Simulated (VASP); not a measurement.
C:

```
C
1.0
     0.00000    1.78337    1.78337
     1.78337    0.00000    1.78337
     1.78337    1.78337    0.00000
C
2
Direct
  0.00000 0.00000 0.00000
  0.25000 0.25000 0.25000
```

This isn't the form of C at room conditions, which is graphite.

```yaml
Program: VASP 6.6.1
Task: relaxation of cell and atoms
Functional: PBE
Potentials_or_basis: VASP PAW PBE potentials, recommended
Cutoff: 350 eV
k_mesh: 14 × 14 × 14
Occupations: gaussian, width 0.02 eV
Spin: no spin polarisation
```

At the start: pressure -8.6 GPa; volume 5.67 Å³/atom.

Q: How do energy, volume and symmetry change on relaxing?

A: After 6 steps the energy has fallen by 2.7 meV/atom and the volume is 5.57 Å³/atom (-1.7 %); space group Fd-3m (No. 227).

The path:
| step | energy change (eV) | largest force (eV/Å) | pressure (GPa) | volume (Å³) |
| --- | --- | --- | --- | --- |
| 1 | 0.0000 | 0.0000 | -8.64 | 11.34 |
| 2 | 0.0082 | 0.0000 | 14.65 | 10.85 |
| 3 | -0.0053 | 0.0000 | -0.06 | 11.15 |
| 4 | -0.0053 | 0.0000 | 0.11 | 11.15 |
| 5 | -0.0053 | 0.0000 | -0.14 | 11.15 |
| 6 | -0.0053 | 0.0000 | 0.00 | 11.15 |

Final structure:
```xyz
2
Lattice="0.0000 1.7731 1.7731 1.7731 0.0000 1.7731 1.7731 1.7731 0.0000" Properties=species:S:1:pos:R:3 pbc="T T T"
C     1.7731    1.7731    0.0000
C     0.8866    0.8866    0.8866
```

Run time: the PBE cell relaxation behind this (2 atoms in its input) took 6.1 s on one MPI rank of Intel Xeon 6975P-C (Granite Rapids). Command: `mpirun -np 1 vasp_std > vasp.out`. The host was shared with other jobs, which can slow a run.

Checking the settings:

There is a fault in the input of the VASP run above. ENCUT = 350 eV lies below the default cutoff (ENMAX) of the C potential. An incomplete basis shows most in the stress, where it acts as a false pressure (Pulay stress), and so also in a relaxed cell. The usual choice for stresses is about 1.3 times the largest ENMAX.

The run was repeated with this line in the INCAR, all else as before:

```
ENCUT = 520
```

|  | first run | second run |
| --- | --- | --- |
| relaxed volume per atom (Å³) | 5.57 | 5.70 |
| relaxed length of the first cell vector (Å) | 2.508 | 2.527 |
| gap on the k mesh (eV) | 4.18 | 4.12 |

With the change the relaxed volume per atom grows by 0.13 Å³ (2.3 %) and the gap falls by 0.06 eV. As far as this setting goes, the second run's values are the better ones. The other settings and the input cell are as before, and weren't tested.

Both runs used VASP 6.6.1, the later one in a build with local bug fixes that don't change this comparison. The second took 12 s on one core of an Intel Xeon Platinum 8375C, on a shared host.
